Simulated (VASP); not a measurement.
# Which magnetic order does free-standing square Co monolayer, spacing 2.5 A take?, part 2 of 4

Wanted: the lowest of several collinear orders of free-standing square Co monolayer, spacing 2.5 A.

VASP 6.6.1, plane waves and PAW; the level of theory is named at each step.

Still holding for the runs below: The magnetic state follows from one typed start and may not be the lowest.

So far, largest spin moment in the PAW sphere (μB): step 2 (relax in the ferromagnetic state) 2.03.

## 3. Magnetic order, start order fm, signs ++++

This step: PBE, spin-polarised, from parallel moments; plane waves and PAW (Co) (VASP 6.6.1).

Each run starts from other signs of the moments at the same geometry and cutoff; gentle mixing helps it keep them. Any wave vector in a name is a fraction of the reciprocal vectors of the first cell as typed.

Contents of INCAR:

```
SYSTEM = Co
PREC = Normal
ENCUT = 350
EDIFF = 1E-06
NELM = 150
ISMEAR = 1
SIGMA = 0.05
LREAL = .FALSE.
ALGO = Normal
GGA = PE
NBANDS = 32
ISPIN = 2
MAGMOM = 2 2 2 2
LMAXMIX = 4
LORBIT = 11
LWAVE = .FALSE.
LCHARG = .TRUE.
KPAR = 2
AMIX = 0.2
BMIX = 1E-04
AMIX_MAG = 0.8
BMIX_MAG = 1E-04
```

Contents of POSCAR:

```
Co
1.0
    5.0000000000      0.0000000000      0.0000000000
    0.0000000000      5.0000000000      0.0000000000
    0.0000000000      0.0000000000     14.0000000000
Co
4
Direct
    0.0000000000      0.0000000000      0.5000000000
    0.0000000000      0.5000000000      0.5000000000
    0.5000000000      0.0000000000      0.5000000000
    0.5000000000      0.5000000000      0.5000000000
```

Contents of KPOINTS:

```
Automatic mesh
0
Gamma
5 5 1
0 0 0
```

Potentials, in the order of the species: Co (PBE family, release 64).

Launch:

```
$ mpirun -np 2 vasp_std
```

What it wrote:

```text
[... set-up lines as in an earlier step ...]
 entering main loop
       N       E                     dE             d eps       ncg     rms          rms(c)
DAV:   1     0.166262543732E+03    0.16626E+03   -0.10198E+04   768   0.655E+02
DAV:   2    -0.153378319144E+02   -0.18160E+03   -0.16752E+03   768   0.202E+02
DAV:   3    -0.219823669958E+02   -0.66445E+01   -0.64912E+01   928   0.480E+01
[... 3 lines left out ...]
DAV:   7    -0.200425347563E+02    0.39304E-01   -0.44729E-01   856   0.494E+00    0.461E+00
DAV:   8    -0.199777000331E+02    0.64835E-01   -0.10195E-01   872   0.235E+00    0.288E+00
DAV:   9    -0.199937033034E+02   -0.16003E-01   -0.72354E-02   816   0.189E+00    0.184E+00
DAV:  10    -0.199839048305E+02    0.97985E-02   -0.70952E-02   856   0.289E+00    0.100E+00
DAV:  11    -0.199852624970E+02   -0.13577E-02   -0.25306E-02   792   0.153E+00    0.571E-01
DAV:  12    -0.199836562834E+02    0.16062E-02   -0.71832E-03   776   0.781E-01    0.273E-01
DAV:  13    -0.199845054732E+02   -0.84919E-03   -0.20616E-03   800   0.408E-01    0.165E-01
DAV:  14    -0.199847308202E+02   -0.22535E-03   -0.26734E-04   816   0.159E-01    0.102E-01
DAV:  15    -0.199850259259E+02   -0.29511E-03   -0.36923E-04   784   0.128E-01    0.424E-02
DAV:  16    -0.199851649147E+02   -0.13899E-03   -0.39144E-05   864   0.526E-02    0.370E-02
DAV:  17    -0.199851715828E+02   -0.66681E-05   -0.59480E-05   800   0.474E-02    0.752E-03
DAV:  18    -0.199851710082E+02    0.57463E-06   -0.22263E-06   688   0.118E-02
   1 F= -.19985171E+02 E0= -.19985989E+02  d E =0.245360E-02  mag=     7.9054
```

It took 12 s on 2 MPI ranks of Intel Xeon 6975P-C (Granite Rapids), shared host; peak memory 0.46 GiB; 22 s of CPU time.

Parts of OUTCAR (step 3):

```text
The static configuration has the point symmetry D_4h.

 Found      6 irreducible k-points:

   k-points           NKPTS =      6   k-points in BZ     NKDIM =      6   number of bands    NBANDS=     32

   NELECT =      36.0000    total number of electrons

 E-fermi :  -2.7070

 spin component 1
 k-point     1 :       0.0000    0.0000    0.0000
  band No.  band energies     occupation
    ...
     17      -4.3066      1.00000
     18      -4.1956      1.00000
     19      -4.1956      1.00000
     20      -4.0697      1.00000
     21      -3.1166      1.00000
     22      -1.9712     -0.00000
     23      -1.5911      0.00000
     24      -1.5911      0.00000
     25       0.9038      0.00000
     26       0.9038      0.00000
    ...

 k-point     2 :       0.2000    0.0000    0.0000
  band No.  band energies     occupation
    ...
     18      -4.2961      1.00000
     19      -4.2063      1.00000
     20      -4.1458      1.00000
     21      -3.3822      1.00000
     22      -2.9947      1.00000
     23      -1.5944      0.00000
     24      -1.1330      0.00000
     25       1.0124      0.00000
     26       1.8225      0.00000
     27       2.3035      0.00000
    ...

 k-point     3 :       0.4000    0.0000    0.0000
  band No.  band energies     occupation
    ...
     18      -4.4151      1.00000
     19      -4.3400      1.00000
     20      -4.2685      1.00000
     21      -4.2342      1.00000
     22      -4.0051      1.00000
     23      -0.6563      0.00000
     24      -0.0388      0.00000
     25       0.6707      0.00000
     26       1.3605      0.00000
     27       1.3819      0.00000
    ...

 k-point     4 :       0.2000    0.2000    0.0000
  band No.  band energies     occupation
    ...
     17      -4.4039      1.00000
     18      -4.3367      1.00000
     19      -4.3367      1.00000
     20      -4.2180      1.00000
     21      -3.5999      1.00000
     22      -2.6249     -0.02109
     23      -2.6249     -0.02109
     24      -1.2465      0.00000
     25       0.9435      0.00000
     26       2.0556      0.00000
    ...

  Total      -11.5229049    -11.5229049     -0.1282926      0.0000000      0.0000000      0.0000000
  in kB      -52.7478200    -52.7478200     -0.5872784      0.0000000      0.0000000      0.0000000
  external PRESSURE =     -35.3609728 kB  Pullay stress =       0.0000000 kB

 POSITION                                       TOTAL-FORCE (eV/Angst)
 -----------------------------------------------------------------------------------
      0.00000      0.00000      7.00000        -0.000000      0.000000      0.000000
      0.00000      2.50000      7.00000        -0.000000     -0.000000     -0.000000
      2.50000      0.00000      7.00000         0.000000     -0.000000      0.000000
      2.50000      2.50000      7.00000         0.000000     -0.000000      0.000000
 -----------------------------------------------------------------------------------
    total drift:                                0.000000      0.000000     -0.000000

  FREE ENERGIE OF THE ION-ELECTRON SYSTEM (eV)
  ---------------------------------------------------
  free  energy   TOTEN  =       -19.9851710082 eV

  energy  without entropy=      -19.9876246052  energy(sigma->0) =      -19.98598887

 total charge
# of ion       s       p       d       tot
------------------------------------------
    1        0.436   0.199   7.163   7.798
    2        0.436   0.199   7.163   7.798
    3        0.436   0.199   7.163   7.798
    4        0.436   0.199   7.163   7.798
--------------------------------------------------
tot          1.745   0.797  28.651  31.193

 magnetization (x)
# of ion       s       p       d       tot
------------------------------------------
    1        0.012  -0.025   2.044   2.030
    2        0.012  -0.025   2.044   2.030
    3        0.012  -0.025   2.044   2.030
    4        0.012  -0.025   2.044   2.030
--------------------------------------------------
tot          0.048  -0.101   8.174   8.121

[... 7 parts as in an earlier step ...]

[... 9 further parts left out ...]
```

Numbers from this step:

| Property | Result |
| --- | --- |
| electronic cycles | 18 |
| moment of the cell, from the last line of the log | 7.905 μB |

Spin density in the ca plane at fractional y = 0.000, with atoms of Co within 0.2 Å of it.

Ten even steps from '0' (0.0 e/Å³) to '9' (2.7 e/Å³), each cell a mean:
```
0000000000000000002574100000000000000000
0000000000000000000111000000000000000000
0000000000000000000000000000000000000000
0000000000000000000000000000000000000000
0000000000000000000000000000000000000000
0000000000000000001352000000000000000000
0000000000000000002795100000000000000000
0000000000000000002574100000000000000000
0000000000000000000121000000000000000000
0000000000000000000000000000000000000000
0000000000000000000000000000000000000000
0000000000000000000000000000000000000000
0000000000000000001342000000000000000000
0000000000000000002795100000000000000000
```
Columns run along c (14.0 Å), rows up along a (5.0 Å). Atoms in or near the plane, at fractional coordinates: Co at (0.50, 0.00), Co at (0.50, 0.50).

Valence density in the ca plane at fractional y = 0.000, with atoms of Co within 0.2 Å of it. It is the smooth field of the valence electrons, not physical close to the nuclei.

Ten steps, logarithmic in the rise over the least value, from '0' (0.0 e/Å³) to '9' (8.5 e/Å³), each cell a mean:
```
0000000000000000136898520000000000000000
0000000000000000124675310000000000000000
0000000000000000112343210000000000000000
0000000000000000112333210000000000000000
0000000000000000123554210000000000000000
0000000000000000125887420000000000000000
0000000000000000137998520000000000000000
0000000000000000136898520000000000000000
0000000000000000124675310000000000000000
0000000000000000112333210000000000000000
0000000000000000112333210000000000000000
0000000000000000123554210000000000000000
0000000000000000125887420000000000000000
0000000000000000137998520000000000000000
```
Columns run along c (14.0 Å), rows up along a (5.0 Å). Atoms in or near the plane, at fractional coordinates: Co at (0.50, 0.00), Co at (0.50, 0.50).

The largest moment at the end is 2.03 μB, and the cell's total moment is 7.91 μB.

## 4. Magnetic order, start order AFM 1, signs +--+

This step: PBE, spin-polarised, from moments of both signs; plane waves and PAW (Co) (VASP 6.6.1).

INCAR, as its differences from that of step 3:

```diff
@@ -12,3 +12,3 @@
 ISPIN = 2
-MAGMOM = 2 2 2 2
+MAGMOM = 2 -2 -2 2
 LMAXMIX = 4
```

POSCAR is that of step 3.

KPOINTS is that of step 3.

Launch:

```
$ mpirun -np 2 vasp_std
```

What it wrote:

```text
[... set-up lines as in an earlier step ...]
 entering main loop
       N       E                     dE             d eps       ncg     rms          rms(c)
DAV:   1     0.165573217257E+03    0.16557E+03   -0.10018E+04   768   0.650E+02
DAV:   2    -0.139536691729E+02   -0.17953E+03   -0.16607E+03   784   0.202E+02
DAV:   3    -0.206645536937E+02   -0.67109E+01   -0.64854E+01   928   0.482E+01
[... 17 lines left out ...]
DAV:  21    -0.182601734568E+02    0.14771E-05   -0.39352E-07   544   0.634E-03    0.136E-03
DAV:  22    -0.182601752555E+02   -0.17987E-05   -0.74961E-08   544   0.264E-03    0.464E-04
DAV:  23    -0.182601752077E+02    0.47778E-07   -0.18120E-08   528   0.103E-03
   1 F= -.18260175E+02 E0= -.18257434E+02  d E =-.822486E-02  mag=    -0.0000
```

Run time: 14 s. Hardware: 2 MPI ranks; peak memory 0.45 GiB; 26 s of CPU time.

Parts of OUTCAR (step 4):

```text
The static configuration has the point symmetry D_4h.

 Found      6 irreducible k-points:

   NELECT =      36.0000    total number of electrons

 E-fermi :  -2.5521

 spin component 1
 k-point     1 :       0.0000    0.0000    0.0000
  band No.  band energies     occupation
    ...
     10      -4.2378      1.00000
     11      -4.2378      1.00000
     12      -4.0686      1.00000
     13      -2.5680      0.75507
     14      -2.5680      0.75507
     15      -2.5340      0.21483
     16      -2.5340      0.21483
     17      -2.2807     -0.00000
     18      -2.2103     -0.00000
     19      -2.1255     -0.00000
    ...

 k-point     2 :       0.2000    0.0000    0.0000
  band No.  band energies     occupation
    ...
     11      -4.1990      1.00000
     12      -4.0737      1.00000
     13      -2.8675      1.00000
     14      -2.6679      1.00252
     15      -2.5675      0.74846
     16      -2.5394      0.29373
     17      -2.5235      0.09295
     18      -2.5154      0.02925
     19      -2.2832     -0.00000
     20      -2.1388     -0.00000
    ...

 k-point     3 :       0.4000    0.0000    0.0000
  band No.  band energies     occupation
    ...
     14      -3.0967      1.00000
     15      -2.9506      1.00000
     16      -2.7782      1.00000
     17      -2.5920      0.98964
     18      -2.5631      0.68133
     19      -2.5520      0.49920
     20      -2.4537     -0.00889
     21      -2.0890     -0.00000
     22      -2.0503     -0.00000
     23      -0.3450      0.00000
    ...

 k-point     4 :       0.2000    0.2000    0.0000
  band No.  band energies     occupation
    ...
     13      -3.0642      1.00000
     14      -2.9947      1.00000
     15      -2.7405      1.00000
     16      -2.6396      1.01640
     17      -2.6139      1.03543
     18      -2.3647     -0.00000
     19      -2.2276     -0.00000
     20      -2.1271     -0.00000
     21      -2.0990     -0.00000
     22      -2.0247     -0.00000
    ...

  Total       -8.1782849     -8.1782849     -0.1380360      0.0000000      0.0000000      0.0000000
  in kB      -37.4373217    -37.4373217     -0.6318806      0.0000000      0.0000000      0.0000000
  external PRESSURE =     -25.1688414 kB  Pullay stress =       0.0000000 kB

 POSITION                                       TOTAL-FORCE (eV/Angst)
 -----------------------------------------------------------------------------------
      0.00000      0.00000      7.00000         0.000000     -0.000000     -0.000000
      0.00000      2.50000      7.00000        -0.000000      0.000000      0.000000
      2.50000      0.00000      7.00000         0.000000     -0.000000     -0.000000
      2.50000      2.50000      7.00000         0.000000      0.000000      0.000000
 -----------------------------------------------------------------------------------
    total drift:                                0.000000      0.000000     -0.000000

  FREE ENERGIE OF THE ION-ELECTRON SYSTEM (eV)
  ---------------------------------------------------
  free  energy   TOTEN  =       -18.2601752077 eV

  energy  without entropy=      -18.2519503434  energy(sigma->0) =      -18.25743359

 total charge
# of ion       s       p       d       tot
------------------------------------------
    1        0.443   0.200   7.177   7.819
    2        0.443   0.200   7.177   7.819
    3        0.443   0.200   7.177   7.819
    4        0.443   0.200   7.177   7.819
--------------------------------------------------
tot          1.772   0.799  28.707  31.277

 magnetization (x)
# of ion       s       p       d       tot
------------------------------------------
    1        0.069   0.014   1.629   1.712
    2       -0.069  -0.014  -1.629  -1.712
    3       -0.069  -0.014  -1.629  -1.712
    4        0.069   0.014   1.629   1.712
--------------------------------------------------
tot         -0.000  -0.000   0.000  -0.000

[... 8 parts as in an earlier step ...]

[... 4 further parts left out ...]
```

This step gave:

```
electronic cycles       : 23
free energy (TOTEN)     : -18.26 eV
energy at zero smearing : -18.26 eV
Fermi energy            : -2.552 eV
```

Spin moment in the PAW sphere by atom:

| atom | spin moment in the PAW sphere (μB) |
| --- | --- |
| Co1 | 1.71 |
| Co2 | -1.71 |
| Co3 | -1.71 |
| Co4 | 1.71 |

Spin density in the ca plane at fractional y = 0.000, with atoms of Co within 0.2 Å of it.

Ten even steps from '0' (-2.0 e/Å³) to '9' (2.1 e/Å³), each cell a mean:
```
4444444444444444556787555444444444444444
4444444444444444455555554444444444444444
4444444444444444444554444444444444444444
4444444444444444444444444444444444444444
4444444444444444444444444444444444444444
4444444444444444444323444444444444444444
4444444444444444442001344444444444444444
4444444444444444443112444444444444444444
4444444444444444444434444444444444444444
4444444444444444444444444444444444444444
4444444444444444444444444444444444444444
4444444444444444455555544444444444444444
4444444444444444555676554444444444444444
4444444444444444557998655444444444444444
```
Columns run along c (14.0 Å), rows up along a (5.0 Å). Atoms in or near the plane, at fractional coordinates: Co at (0.50, 0.00), Co at (0.50, 0.50).

Valence density in the ca plane at fractional y = 0.000, with atoms of Co within 0.2 Å of it. It is the smooth field of the valence electrons, not physical close to the nuclei.

Ten steps, logarithmic in the rise over the least value, from '0' (0.0 e/Å³) to '9' (8.5 e/Å³), each cell a mean:
```
0000000000000000126898410000000000000000
0000000000000000124675310000000000000000
0000000000000000112343210000000000000000
0000000000000000112333210000000000000000
0000000000000000123554210000000000000000
0000000000000000125887410000000000000000
0000000000000000136998510000000000000000
0000000000000000126898410000000000000000
0000000000000000124676310000000000000000
0000000000000000112333210000000000000000
0000000000000000112333210000000000000000
0000000000000000123554310000000000000000
0000000000000000125887410000000000000000
0000000000000000136998510000000000000000
```
Columns run along c (14.0 Å), rows up along a (5.0 Å). Atoms in or near the plane, at fractional coordinates: Co at (0.50, 0.00), Co at (0.50, 0.50).

The largest moment at the end is 1.71 μB, and the cell's total moment is 0.00 μB.

## 5. Magnetic order, start order AFM 2, signs ++--

INCAR, as its differences from that of step 4:

```diff
@@ -12,3 +12,3 @@
 ISPIN = 2
-MAGMOM = 2 -2 -2 2
+MAGMOM = 2 2 -2 -2
 LMAXMIX = 4
@@ -16,3 +16,3 @@
 LWAVE = .FALSE.
-LCHARG = .TRUE.
+LCHARG = .FALSE.
 KPAR = 2
```

POSCAR is that of step 4.

KPOINTS is that of step 4.

Launch:

```
$ mpirun -np 2 vasp_std
```

What it wrote:

```text
[... set-up lines as in an earlier step ...]
 entering main loop
       N       E                     dE             d eps       ncg     rms          rms(c)
DAV:   1     0.165226307614E+03    0.16523E+03   -0.10058E+04  1152   0.650E+02
DAV:   2    -0.145982006709E+02   -0.17982E+03   -0.16618E+03  1176   0.202E+02
DAV:   3    -0.212617246989E+02   -0.66635E+01   -0.64933E+01  1408   0.482E+01
DAV:   4    -0.213561647493E+02   -0.94440E-01   -0.94374E-01  1376   0.662E+00
[...]
DAV:  20    -0.189643421327E+02   -0.34243E-05   -0.92016E-07   864   0.991E-03    0.583E-03
DAV:  21    -0.189643471727E+02   -0.50400E-05   -0.11925E-06   856   0.935E-03    0.207E-03
DAV:  22    -0.189643465405E+02    0.63228E-06   -0.51529E-07   824   0.544E-03
   1 F= -.18964347E+02 E0= -.18964762E+02  d E =0.124568E-02  mag=     0.0000
```

Wall time 19 s (2 MPI ranks); peak memory 0.5 GiB.

OUTCAR, selected parts (step 5):

```text
  Total       -6.5997273    -10.4231276     -0.1282400      0.0000000      0.0000000      0.0000000
  in kB      -30.2112383    -47.7134250     -0.5870378      0.0000000      0.0000000      0.0000000
  external PRESSURE =     -26.1705671 kB  Pullay stress =       0.0000000 kB

 POSITION                                       TOTAL-FORCE (eV/Angst)
 -----------------------------------------------------------------------------------
      0.00000      0.00000      7.00000         0.000000     -0.000000      0.000000
      0.00000      2.50000      7.00000        -0.000000      0.000000      0.000000
      2.50000      0.00000      7.00000        -0.000000     -0.000000     -0.000000
      2.50000      2.50000      7.00000         0.000000      0.000000      0.000000
 -----------------------------------------------------------------------------------
    total drift:                                0.000000      0.000000     -0.000000

  FREE ENERGIE OF THE ION-ELECTRON SYSTEM (eV)
  ---------------------------------------------------
  free  energy   TOTEN  =       -18.9643465405 eV

  energy  without entropy=      -18.9655922235  energy(sigma->0) =      -18.96476177

 magnetization (x)
# of ion       s       p       d       tot
------------------------------------------
    1        0.027   0.015   1.848   1.890
    2        0.027   0.015   1.848   1.890
    3       -0.027  -0.015  -1.848  -1.890
    4       -0.027  -0.015  -1.848  -1.890
--------------------------------------------------
tot         -0.000   0.000   0.000   0.000

[... 1 part as in an earlier step ...]

[... 2 further parts left out ...]
[key lines of the parts left out:]
E-fermi :  -2.3820
```

Spin moment in the PAW sphere by atom:

```csv
atom,spin moment in the PAW sphere (μB)
Co1,1.89
Co2,1.89
Co3,-1.89
Co4,-1.89
```

The largest moment at the end is 1.89 μB, and the cell's total moment is 0.00 μB.

## A fault in the set-up: LASPH was left off

The input of the single point in step 4 doesn't set LASPH, which is off by default. Inside the PAW spheres, exchange and correlation then miss part of what the density's non-spherical shape contributes. That usually matters most for d and f shells, such as those of Co, and VASP doesn't warn of it.

The rerun turns LASPH on. Its thresholds are tighter too, and the first input is also run with tightened thresholds, to tell their effect from the setting's. Changes to INCAR:

```diff
-EDIFF = 1E-06
+EDIFF = 1E-08
-NELM = 150
+NELM = 300
+LASPH = .TRUE.
```

Started by `mpirun -np 2 vasp_std`, it ends with:

```text
DAV:  26    -0.186612382462E+02   -0.69567E-07   -0.11640E-08   688   0.917E-04    0.420E-04
DAV:  27    -0.186612382621E+02   -0.15874E-07   -0.35279E-09   544   0.601E-04    0.129E-04
DAV:  28    -0.186612382583E+02    0.38185E-08   -0.56074E-10   496   0.234E-04
   1 F= -.18661238E+02 E0= -.18659516E+02  d E =-.516634E-02  mag=    -0.0000
```

The runs side by side:

| run | LASPH | largest atomic moment (μB) | wall time |
| --- | --- | --- | --- |
| first run | off | 1.712 | 14 s |
| tighter thresholds | off | 1.712 | 54 s |
| rerun | on | 1.799 | 65 s |

The first run was on 2 MPI ranks of Intel Xeon 6975P-C (Granite Rapids), shared host. The new runs used another build of VASP 6.6.1, on 2 MPI ranks of AMD EPYC (Zen 4) in a virtual machine, shared host.

The same test was made on these other runs of the study:

| run | quantity | first | rerun | wall time, on various hosts |
| --- | --- | --- | --- | --- |
| PBE relaxation, MAGMOM 2 2 2 2, EDIFF 1e-05 | moment of the cell (μB) | 7.907 | 7.898 | 12 s (2 ranks) → 48 s (2 ranks) |
|  | largest atomic moment (μB) | 2.030 | 2.021 |  |
| PBE single point, MAGMOM 2 2 2 2, EDIFF 1e-06 (step 3) | largest atomic moment (μB) | 2.030 | 2.033 | 12 s (2 ranks) → 45 s (2 ranks) |
| PBE single point, MAGMOM 2 2 -2 -2, EDIFF 1e-06 (step 5) | largest atomic moment (μB) | 1.890 | 1.898 | 19 s (2 ranks) → 1.8 min (2 ranks) |
| PBE single point, MAGMOM 2 2 2 2, EDIFF 1e-05 | largest atomic moment (μB) | 2.030 | 2.021 | 11 s (2 ranks) → 24 s (2 ranks) |

The largest atomic moment goes from 1.712 to 1.799 μB (+5.1 %).

The new values don't simply replace the first ones:

- PBE single point, MAGMOM 2 2 2 2, EDIFF 1e-06 (step 3). Another new run of this study, on the same cell and mesh, lies 6 meV a cell lower, so this rerun isn't in the lowest state.

(Continued in part 3 of 4.)

[Lines on the potential files, build, host, timing and source positions are cut from VASP's logs without a mark.]

[Logs are printed without paths, hosts, clocks, repeated set-up lines and the standing remarks that a program may print on its own settings, such as how far it seeks lower states.]

[Hosts, paths, dates, database ids (printed as entryN), source tags and the programs' standing remarks are cut or masked in the printed files.]

[In band tables of VASP the shares of atoms and orbitals are scaled to a sum of 1 inside the atoms' spheres.]

[Runs that stopped without an error message from VASP are left out.]
